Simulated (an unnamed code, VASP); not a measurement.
**Cross-check of TeWS between VASP and the unnamed code**

Aim: how closely do two programs agree when they are given the same cell, functional and k mesh? The cell is taken from a series of runs on this material, whose earlier steps may have relaxed, scaled, displaced or heated it; both programs get it as it stands.

Method: plane waves, with VASP 6.6.1 beside it; PBEsol, in the unnamed code.

## (1) The structure

The cell holds 3 atoms: 1 W, 1 S and 1 Te. Its edges and angles: a = 3.482 Å, b = 3.482 Å, c = 30.400 Å, α = 90.0°, β = 90.0°, γ = 120.0°. Vacuum lies along c.

As a file:

```cif
data_structure
_symmetry_space_group_name_H-M 'P 1'
_symmetry_Int_Tables_number 1
_cell_length_a 3.4823
_cell_length_b 3.4823
_cell_length_c 30.4000
_cell_angle_alpha 90.000
_cell_angle_beta 90.000
_cell_angle_gamma 120.000
_cell_volume 319.25
loop_
_atom_site_label
_atom_site_type_symbol
_atom_site_fract_x
_atom_site_fract_y
_atom_site_fract_z
_atom_site_occupancy
W1 W 0.33333 0.66667 0.33246 1
S2 S 0.66667 0.33333 0.37911 1
Te3 Te 0.66667 0.33333 0.27198 1
```

## (2) VASP: zone-centre phonons, PBEsol

Second derivatives magnify differences that forces hide, and they need a tight electronic threshold.

Lines of VASP's logs that name or quote its potential files are left out.

File INCAR:

```
SYSTEM = TeWS
PREC = Accurate
ENCUT = 600
EDIFF = 1E-08
NELM = 120
ISMEAR = 0
SIGMA = 0.01
LREAL = .FALSE.
ALGO = Normal
GGA = PS
NBANDS = 15
LASPH = .TRUE.
LORBIT = 11
LWAVE = .FALSE.
LCHARG = .FALSE.
ISIF = 2
LDIPOL = .TRUE.
IDIPOL = 3
DIPOL = 0.5 0.5 0.328
LVHAR = .TRUE.
IBRION = 8
GGA_COMPAT = .FALSE.
EFERMI = MIDGAP
NELMDL = -8
KPAR = 2
```

File POSCAR:

```
TeWS
1.0
    3.4822537329      0.0000000000      0.0000000000
   -1.7411268664      3.0157201951      0.0000000000
    0.0000000000      0.0000000000     30.4000000000
W S Te
1 1 1
Direct
    0.3333333333      0.6666666667      0.3324583981
    0.6666666667      0.3333333333      0.3791109571
    0.6666666667      0.3333333333      0.2719832762
```

File KPOINTS:

```
Automatic mesh
0
Gamma
9 9 1
0 0 0
```

The projector-augmented-wave data sets are W, S and Te (PBE family, release 64).

On the command line:

```
> mpirun -np 2 vasp_std
```

Numbers of over 12 decimals in the logs are rounded to 6 here.

Output:

```text
[banner, memory and clock lines left out]
running    2 mpi-ranks, on    1 nodes
 distrk:  each k-point on    1 cores,    2 groups
 distr:  one band on    1 cores,    1 groups

 POSCAR found type information on POSCAR W S Te
 POSCAR found :  3 types and       3 ions
|                                                                             |
|               ----> ADVICE to this user running VASP <----                  |
|                                                                             |
|     You enforced a specific xc type in the INCAR file but a different       |
|     [... a line on the potential file left out ...]
|     I HOPE YOU KNOW WHAT YOU ARE DOING!                                     |
|                                                                             |

 LDA part: xc-table for (Slater+PW92), standard interpolation
 POSCAR, INCAR and KPOINTS ok, starting setup
 FFT: planning ... GRIDC
 FFT: planning ... GRID_SOFT
 FFT: planning ... GRID
 WAVECAR not read
 entering main loop
       N       E                     dE             d eps       ncg     rms          rms(c)
DAV:   1     0.132578980756E+03    0.13258E+03   -0.57941E+03   360   0.926E+02
DAV:   2    -0.473049311034E+01   -0.13731E+03   -0.12766E+03   599   0.148E+02
DAV:   3    -0.234788000531E+02   -0.18748E+02   -0.18515E+02   500   0.688E+01
DAV:   4    -0.239908420673E+02   -0.51204E+00   -0.50772E+00   488   0.145E+01
DAV:   5    -0.240042399154E+02   -0.13398E-01   -0.13380E-01   497   0.230E+00
DAV:   6    -0.240047131380E+02   -0.47322E-03   -0.47321E-03   543   0.395E-01
DAV:   7    -0.240047160143E+02   -0.28763E-05   -0.28759E-05   532   0.302E-02
DAV:   8    -0.240047160925E+02   -0.78166E-07   -0.78075E-07   551   0.432E-03    0.215E+01
DAV:   9    -0.229721912174E+02    0.10325E+01   -0.29932E+00   582   0.125E+01    0.942E+00
DAV:  10    -0.228633673444E+02    0.10882E+00   -0.10069E+00   500   0.789E+00    0.494E+00
DAV:  11    -0.227796333640E+02    0.83734E-01   -0.18804E-01   458   0.370E+00    0.934E-01
DAV:  12    -0.227790112906E+02    0.62207E-03   -0.26567E-02   507   0.111E+00    0.479E-01
DAV:  13    -0.227784478333E+02    0.56346E-03   -0.22910E-03   501   0.323E-01    0.358E-01
DAV:  14    -0.227780961211E+02    0.35171E-03   -0.13416E-03   479   0.226E-01    0.668E-02
[...]
DAV:  28    -0.227784883904E+02   -0.92284E-06   -0.12656E-08   403   0.472E-04    0.744E-04
DAV:  29    -0.227784890597E+02   -0.66922E-06   -0.70612E-09   366   0.347E-04    0.334E-04
DAV:  30    -0.227784892495E+02   -0.18980E-06   -0.91774E-10   362   0.210E-04    0.175E-04
DAV:  31    -0.227784893630E+02   -0.11357E-06   -0.22754E-10   376   0.163E-04    0.120E-04
DAV:  32    -0.227784894504E+02   -0.87333E-07    0.13211E-10   348   0.109E-04    0.949E-05
DAV:  33    -0.227784894615E+02   -0.11110E-07    0.98884E-10   404   0.479E-05    0.632E-05
DAV:  34    -0.227784894783E+02   -0.16777E-07    0.99200E-10   313   0.411E-05    0.366E-05
DAV:  35    -0.227784894799E+02   -0.16767E-08    0.10931E-09   362   0.200E-05
   1 F= -.22778489E+02 E0= -.22778489E+02  d E =0.000000E+00
 Linear response reoptimize wavefunctions to high precision
DAV:   1    -0.227784894813E+02   -0.13811E-08    0.10964E-09   320   0.110E-05
DAV:   2    -0.227784894813E+02    0.36380E-11    0.10871E-09   383   0.506E-06
DAV:   3    -0.227784894813E+02    0.43656E-10    0.10911E-09   306   0.216E-06
 Linear response DOF=           6
 Linear response progress:
  Degree of freedom:   1/  6
       N       E                     dE             d eps       ncg     rms          rms(c)
RMM:   1    -0.117073813446E+00   -0.11707E+00   -0.10212E-01  2162   0.176E+00
[...]
RMM:   4    -0.139584486918E+00    0.60858E-03   -0.93776E-04   577   0.145E-01    0.773E-02
RMM:   5    -0.139581436363E+00    0.30506E-05   -0.20539E-04   597   0.687E-02    0.464E-02
RMM:   6    -0.139683940619E+00   -0.10250E-03   -0.50474E-05   615   0.345E-02    0.282E-02
RMM:   7    -0.139816658628E+00   -0.13272E-03   -0.10974E-05   620   0.165E-02    0.587E-03
RMM:   8    -0.139814624651E+00    0.20340E-05   -0.48326E-07   620   0.360E-03    0.377E-03
RMM:   9    -0.139854864978E+00   -0.40240E-04   -0.28039E-06   632   0.609E-03    0.149E-03
RMM:  10    -0.139859042026E+00   -0.41770E-05   -0.19130E-07   610   0.177E-03    0.719E-04
RMM:  11    -0.139878276109E+00   -0.19234E-04   -0.85567E-07   648   0.258E-03    0.456E-04
RMM:  12    -0.139880498880E+00   -0.22228E-05   -0.16385E-07   664   0.825E-04    0.262E-04
RMM:  13    -0.139883352745E+00   -0.28539E-05   -0.24998E-07   695   0.114E-03    0.157E-04
RMM:  14    -0.139883231085E+00    0.12166E-06   -0.15417E-07   682   0.538E-04    0.114E-04
RMM:  15    -0.139882611767E+00    0.61932E-06    0.14408E-07   699   0.383E-04    0.525E-05
RMM:  16    -0.139881780882E+00    0.83089E-06   -0.12923E-07   697   0.240E-04    0.312E-05
RMM:  17    -0.139880834358E+00    0.94652E-06    0.56125E-09   689   0.150E-04    0.157E-05
RMM:  18    -0.139880621319E+00    0.21304E-06   -0.49559E-08   659   0.378E-05    0.110E-05
RMM:  19    -0.139880298488E+00    0.32283E-06   -0.19536E-08   676   0.401E-05    0.591E-06
RMM:  20    -0.139880226884E+00    0.71603E-07   -0.23468E-08   656   0.152E-05    0.334E-06
[...]
RMM:   7    -0.976699753008E-01   -0.87021E-05   -0.57428E-08  2106   0.139E-03    0.648E-04
RMM:   8    -0.976692284660E-01    0.74683E-06   -0.94624E-09  2213   0.402E-04    0.104E-04
RMM:   9    -0.976687009021E-01    0.52756E-06   -0.11985E-07  2283   0.100E-04    0.526E-05
RMM:  10    -0.976684881075E-01    0.21279E-06   -0.63334E-08  2190   0.551E-05    0.173E-05
RMM:  11    -0.976686397260E-01   -0.15162E-06   -0.29645E-08  2244   0.241E-05    0.729E-06
RMM:  12    -0.976686438445E-01   -0.41185E-08    0.41208E-08  2175   0.118E-05    0.328E-06
 first order change of Fermi-energy   0.20376E-03
 force on displaced ion       2 direction 1 :  -8.522  -0.000  -0.000
 Linear response progress:
  Degree of freedom:   4/  6
       N       E                     dE             d eps       ncg     rms          rms(c)
RMM:   1    -0.160575215563E+00   -0.16058E+00   -0.22795E-02   947   0.220E+00
RMM:   2    -0.142159726173E+00    0.18415E-01   -0.91343E-03   603   0.594E-01    0.338E-01
RMM:   3    -0.138001634307E+00    0.41581E-02   -0.13708E-02   653   0.421E-01    0.291E-01
[... 5 lines left out ...]
RMM:   9    -0.137525055244E+00   -0.36065E-04   -0.77306E-07   622   0.305E-03    0.131E-03
RMM:  10    -0.137578780802E+00   -0.53726E-04   -0.14356E-06   630   0.370E-03    0.750E-04
RMM:  11    -0.137597083475E+00   -0.18303E-04    0.85397E-08   649   0.199E-03    0.298E-04
RMM:  12    -0.137599190656E+00   -0.21072E-05    0.23953E-07   660   0.917E-04    0.167E-04
RMM:  13    -0.137602576701E+00   -0.33860E-05   -0.28056E-07   671   0.111E-03    0.124E-04
RMM:  14    -0.137601623840E+00    0.95286E-06    0.44954E-07   678   0.351E-04    0.908E-05
RMM:  15    -0.137601798062E+00   -0.17422E-06   -0.52888E-07   690   0.380E-04    0.596E-05
RMM:  16    -0.137600610087E+00    0.11880E-05    0.31775E-07   679   0.162E-04    0.268E-05
RMM:  17    -0.137599612325E+00    0.99776E-06    0.11740E-07   685   0.113E-04    0.186E-05
RMM:  18    -0.137599120261E+00    0.49206E-06    0.12626E-07   659   0.427E-05    0.534E-06
RMM:  19    -0.137598930950E+00    0.18931E-06    0.71943E-08   654   0.261E-05    0.550E-06
RMM:  20    -0.137598929852E+00    0.10982E-08    0.15363E-08   619   0.120E-05    0.230E-06
 first order change of Fermi-energy  -0.13220E+01
 force on displaced ion       2 direction 3 :   0.000  -0.000 -15.954
 Linear response progress:
  Degree of freedom:   5/  6
       N       E                     dE             d eps       ncg     rms          rms(c)
RMM:   1    -0.374135007831E-01   -0.37414E-01    0.14493E-02  2933   0.989E-01
RMM:   2    -0.368747421666E-01    0.53876E-03   -0.12720E-03  2033   0.245E-01    0.720E-02
RMM:   3    -0.368776273253E-01   -0.28852E-05   -0.81380E-05  1999   0.492E-02    0.434E-02
RMM:   4    -0.368808524112E-01   -0.32251E-05   -0.29723E-05  2098   0.219E-02    0.121E-02
RMM:   5    -0.368774198172E-01    0.34326E-05   -0.60866E-06  2209   0.607E-03    0.302E-03
RMM:   6    -0.368642781723E-01    0.13142E-04   -0.54026E-07  2108   0.292E-03    0.591E-04
RMM:   7    -0.368644367390E-01   -0.15857E-06   -0.12364E-07  2246   0.441E-04    0.527E-04
RMM:   8    -0.368644697350E-01   -0.32996E-07   -0.16515E-07  2213   0.191E-04    0.655E-05
RMM:   9    -0.368643316282E-01    0.13811E-06    0.23194E-08  2291   0.480E-05    0.169E-05
RMM:  10    -0.368642959753E-01    0.35653E-07   -0.23854E-08  2252   0.155E-05    0.102E-05
RMM:  11    -0.368642770554E-01    0.18920E-07   -0.19424E-08  2256   0.814E-06    0.392E-06
RMM:  12    -0.368642752534E-01    0.18020E-08   -0.11029E-08  2064   0.412E-06    0.130E-06
 first order change of Fermi-energy   0.91357E-04
 force on displaced ion       3 direction 1 :  -6.910  -0.000  -0.001
 Linear response progress:
  Degree of freedom:   6/  6
       N       E                     dE             d eps       ncg     rms          rms(c)
RMM:   1    -0.972304474101E-01   -0.97230E-01    0.32828E-02  1010   0.147E+00
RMM:   2    -0.840440568403E-01    0.13186E-01   -0.69558E-03   613   0.520E-01    0.271E-01
RMM:   3    -0.799863876373E-01    0.40577E-02   -0.12499E-02   658   0.374E-01    0.181E-01
RMM:   4    -0.792540200624E-01    0.73237E-03   -0.78666E-04   597   0.143E-01    0.137E-01
RMM:   5    -0.792540746215E-01   -0.54559E-07   -0.16299E-04   611   0.572E-02    0.667E-02
RMM:   6    -0.793728830940E-01   -0.11881E-03   -0.92181E-05   621   0.467E-02    0.255E-02
RMM:   7    -0.794842086245E-01   -0.11133E-03   -0.86842E-06   611   0.161E-02    0.765E-03
RMM:   8    -0.795173344725E-01   -0.33126E-04   -0.73956E-07   635   0.420E-03    0.561E-03
RMM:   9    -0.795888433341E-01   -0.71509E-04   -0.25489E-06   621   0.589E-03    0.134E-03
RMM:  10    -0.796195326223E-01   -0.30689E-04   -0.64954E-07   630   0.252E-03    0.750E-04
RMM:  11    -0.796602971216E-01   -0.40764E-04   -0.11616E-06   645   0.287E-03    0.712E-04
RMM:  12    -0.796654580194E-01   -0.51609E-05   -0.88121E-07   692   0.159E-03    0.298E-04
RMM:  13    -0.796701696158E-01   -0.47116E-05   -0.20656E-06   671   0.978E-04    0.292E-04
RMM:  14    -0.796699954683E-01    0.17415E-06   -0.21719E-06   698   0.840E-04    0.113E-04
[...]
RMM:  19    -0.796661300525E-01    0.24176E-06   -0.14314E-07   657   0.299E-05    0.354E-06
RMM:  20    -0.796660953225E-01    0.34730E-07   -0.74043E-08   631   0.137E-05    0.461E-06
RMM:  21    -0.796661218538E-01   -0.26531E-07   -0.23998E-08   619   0.953E-06    0.205E-06
RMM:  22    -0.796662000655E-01   -0.78212E-07   -0.20258E-08   608   0.747E-06    0.106E-06
RMM:  23    -0.796662634048E-01   -0.63339E-07   -0.12687E-08   561   0.517E-06    0.146E-06
RMM:  24    -0.796663217811E-01   -0.58376E-07   -0.37445E-09   538   0.474E-06    0.101E-06
RMM:  25    -0.796663358783E-01   -0.14097E-07   -0.83453E-10   442   0.362E-06    0.631E-07
RMM:  26    -0.796663425556E-01   -0.66773E-08   -0.33713E-09   407   0.344E-06    0.236E-07
 first order change of Fermi-energy  -0.18194E+01
 force on displaced ion       3 direction 3 :  -0.000   0.000 -15.313
 Linear response finished
```

OUTCAR, selected parts (step 2):

```text
ion  position               nearest neighbor table
   1  0.333  0.667  0.332-   2 2.46   2 2.46   2 2.46   3 2.72   3 2.72   3 2.72
   2  0.667  0.333  0.379-   1 2.46   1 2.46   1 2.46
   3  0.667  0.333  0.272-   1 2.72   1 2.72   1 2.72

  LATTYP: Found a hexagonal cell.
 ALAT       =     3.4822537329
 C/A-ratio  =     8.7299784369

 Subroutine GETGRP returns: Found  6 space group operations
 (whereof  6 operations were pure point group operations)

The static configuration has the point symmetry C_3v.

 Found     12 irreducible k-points:

   k-points           NKPTS =     12   k-points in BZ     NKDIM =     12   number of bands    NBANDS=     15

   dimension x,y,z NGX =    28 NGY =   28 NGZ =  250
   dimension x,y,z NGXF=    56 NGYF=   56 NGZF=  500

   ENCUT  =  600.0 eV  44.10 Ry    6.64 a.u.   6.95  6.95 60.72*2*pi/ulx,y,z

   NELECT =      18.0000    total number of electrons

 k-points in reciprocal lattice and weights: Automatic mesh
   0.00000000  0.00000000  0.00000000       0.012
   0.11111111 -0.00000000  0.00000000       0.074
   0.22222222 -0.00000000  0.00000000       0.074
   0.33333333 -0.00000000  0.00000000       0.074
   0.44444444 -0.00000000  0.00000000       0.074
   0.11111111  0.11111111  0.00000000       0.074
   0.22222222  0.11111111  0.00000000       0.148
   0.33333333  0.11111111  0.00000000       0.148
   0.44444444  0.11111111  0.00000000       0.074
   0.22222222  0.22222222  0.00000000       0.074
   0.33333333  0.22222222  0.00000000       0.148
   0.33333333  0.33333333  0.00000000       0.025

 dipolmoment           0.000000      0.000000      0.072535 electrons x Angstroem

 average (electrostatic) potential at core
       1 -48.4489       2 -94.3541       3 -96.9956

  Total       -4.0659973     -4.0659973     -0.1623570     -0.0000000     -0.0000000     -0.0000000
  in kB      -20.4057530    -20.4057530     -0.8148104     -0.0000000     -0.0000000     -0.0000000
  external PRESSURE =     -13.8754388 kB  Pullay stress =       0.0000000 kB

  energy-cutoff  :      600.00
  volume of cell :      319.25
      direct lattice vectors                 reciprocal lattice vectors
     3.482253733  0.000000000  0.000000000     0.287170343  0.165797875  0.000000000
    -1.741126866  3.015720195  0.000000000     0.000000000  0.331595750  0.000000000
     0.000000000  0.000000000 30.400000000     0.000000000  0.000000000  0.032894737

 POSITION                                       TOTAL-FORCE (eV/Angst)
 -----------------------------------------------------------------------------------
     -0.00000      2.01048     10.10674         0.000000     -0.000000     -0.013266
      1.74113      1.00524     11.52497         0.000000      0.000000     -0.040819
      1.74113      1.00524      8.26829        -0.000000     -0.000000      0.054085
 -----------------------------------------------------------------------------------
    total drift:                               -0.000000      0.000000     -0.000118

 Eigenvectors and eigenvalues of the dynamical matrix
 ----------------------------------------------------

   1 f  =   11.701090 THz    73.520119 2PiTHz  390.306359 cm-1    48.391799 meV
             X         Y         Z           dx          dy          dz
     -0.000000  2.010480 10.106735     0.000000    0.000000   -0.353834
      1.741127  1.005240 11.524973    -0.000000   -0.000000    0.934594
      1.741127  1.005240  8.268292    -0.000000   -0.000000    0.036545

   2 f  =    8.886552 THz    55.835853 2PiTHz  296.423469 cm-1    36.751810 meV
             X         Y         Z           dx          dy          dz
     -0.000000  2.010480 10.106735    -0.356686   -0.267474    0.000000
      1.741127  1.005240 11.524973     0.712616    0.534381    0.000000
      1.741127  1.005240  8.268292     0.070877    0.053150    0.000000

   3 f  =    8.886552 THz    55.835853 2PiTHz  296.423469 cm-1    36.751810 meV
             X         Y         Z           dx          dy          dz
     -0.000000  2.010480 10.106735     0.267474   -0.356686    0.000000
      1.741127  1.005240 11.524973    -0.534381    0.712616   -0.000000
      1.741127  1.005240  8.268292    -0.053150    0.070877   -0.000000

   4 f  =    6.463750 THz    40.612938 2PiTHz  215.607486 cm-1    26.731909 meV
             X         Y         Z           dx          dy          dz
     -0.000000  2.010480 10.106735     0.000000   -0.000000    0.499074
      1.741127  1.005240 11.524973     0.000000   -0.000000    0.221705
      1.741127  1.005240  8.268292    -0.000000    0.000000   -0.837718

   5 f  =    4.507798 THz    28.323328 2PiTHz  150.363945 cm-1    18.642745 meV
             X         Y         Z           dx          dy          dz
     -0.000000  2.010480 10.106735     0.412595    0.309400    0.000000
      1.741127  1.005240 11.524973     0.269213    0.201879   -0.000000
      1.741127  1.005240  8.268292    -0.630364   -0.472702    0.000000

   6 f  =    4.507798 THz    28.323328 2PiTHz  150.363945 cm-1    18.642745 meV
             X         Y         Z           dx          dy          dz
     -0.000000  2.010480 10.106735    -0.309400    0.412595   -0.000000
      1.741127  1.005240 11.524973    -0.201879    0.269213    0.000000
      1.741127  1.005240  8.268292     0.472702   -0.630364   -0.000000

   7 f/i=    0.000571 THz     0.003590 2PiTHz    0.019060 cm-1     0.002363 meV
             X         Y         Z           dx          dy          dz
     -0.000000  2.010480 10.106735     0.667693   -0.299093   -0.000000
      1.741127  1.005240 11.524973     0.278887   -0.124927   -0.000000
      1.741127  1.005240  8.268292     0.556133   -0.249120   -0.000000

   8 f/i=    0.000571 THz     0.003590 2PiTHz    0.019060 cm-1     0.002363 meV
             X         Y         Z           dx          dy          dz
     -0.000000  2.010480 10.106735    -0.299093   -0.667693    0.000000
      1.741127  1.005240 11.524973    -0.124927   -0.278887   -0.000000
      1.741127  1.005240  8.268292    -0.249120   -0.556133    0.000000

   9 f/i=    0.765179 THz     4.807761 2PiTHz   25.523623 cm-1     3.164525 meV
             X         Y         Z           dx          dy          dz
     -0.000000  2.010480 10.106735     0.000000   -0.000000    0.791029
      1.741127  1.005240 11.524973     0.000000   -0.000000    0.278174
      1.741127  1.005240  8.268292     0.000000   -0.000000    0.544879

 ELASTIC MODULI CONTR FROM IONIC RELAXATION (kBar)
 Direction    XX          YY          ZZ          XY          YZ          ZX
 --------------------------------------------------------------------------------
 XX         -74.1677    -52.7102   -166.9406     -0.0000      1.9834      0.0000
 YY         -52.7102    -74.1677   -166.9406     -0.0000     -1.9834     -0.0000
 ZZ        -166.9406   -166.9406   -441.6113     -0.0000     -0.0000     -0.0000
 XY          -0.0000     -0.0000     -0.0000    -10.7287     -0.0000      1.7507
 YZ           1.9834     -1.9834     -0.0000     -0.0000   -204.5610     -0.0000
 ZX           0.0000     -0.0000     -0.0000      1.7507     -0.0000   -168.5484
 --------------------------------------------------------------------------------

 vacuum level on the upper side and lower side of the slab         2.995         1.745
```

This run has no spin polarisation, so a moment on W, if there is one, isn't seen. The gap is read on the k-mesh alone, so it is an upper bound where the band edges lie off the mesh. Energies printed during the response cycles are not total energies of the cell. The PAW data sets were made with PBE, which is usual practice but a small mismatch for other functionals. The data set W keeps the semicore shell frozen, which is cheaper and a little less accurate.

## Going back: the dipole correction in a response run

The input of VASP's phonon run in step 2 combines linear response (IBRION = 8) with the dipole correction (LDIPOL). VASP doesn't warn of that, but in this version the combination can spoil the modes that move atoms along the normal. The modes show it: a free slab can be moved in any direction at no cost, so three of them must be zero, yet only two lie within 10 cm⁻¹ of zero.

The rerun leaves the dipole correction out. Changes to INCAR:

```diff
-LDIPOL = .TRUE.
-IDIPOL = 3
-DIPOL = 0.5 0.5 0.328
-LVHAR = .TRUE.
-KPAR = 2
+KPAR = 4
```

KPAR shares the k points among the ranks. Before and after:

| run | LDIPOL |
| --- | --- |
| first run | on |
| rerun | off |
| finite displacements | on |

The modes in cm⁻¹, with imaginary ones negative and each column sorted, so that a row need not be the same vibration throughout:

| no. | first run | rerun | finite displacements |
| --- | --- | --- | --- |
| 1 | -25.5 | 0.0 | 0.0 |
| 2 | 0.0 | 0.0 | 0.0 |
| 3 | 0.0 | 0.0 | 0.0 |
| 4 | 150.4 | 150.4 | 150.4 |
| 5 | 150.4 | 150.4 | 150.4 |
| 6 | 215.6 | 216.3 | 216.2 |
| 7 | 296.4 | 296.5 | 296.4 |
| 8 | 296.4 | 296.5 | 296.4 |
| 9 | 390.3 | 373.8 | 373.6 |

Finite displacements (IBRION = 6) are an independent check, and do work with the dipole correction. Row by row, the rerun and that check differ by at most 0.2 cm⁻¹. The first run was on 2 MPI ranks of Intel Xeon Platinum 8488C (Sapphire Rapids), shared host. The new runs used another build of VASP 6.6.1, on 4 MPI ranks of AMD EPYC (Zen 3) in a virtual machine, shared host.

Row by row, the first run and the rerun differ most at no. 1 (-25.5 against 0.0 cm⁻¹) and no. 9 (390.3 against 373.8 cm⁻¹). These values supersede the first ones. Other numbers and conclusions above still rest on the first settings, and may be off too.

[end of part 1 of 2]

[Lines on the potential files, build, host, timing and source positions are cut from VASP's logs without a mark.]

[Logs are printed without paths, hosts, clocks, repeated set-up lines and the standing remarks that a program may print on its own settings, such as how far it seeks lower states.]

[Hosts, paths, dates, database ids (printed as entryN), source tags and the programs' standing remarks are cut or masked in the printed files.]

[VASP runs that did not converge can be left out without a line of their own.]
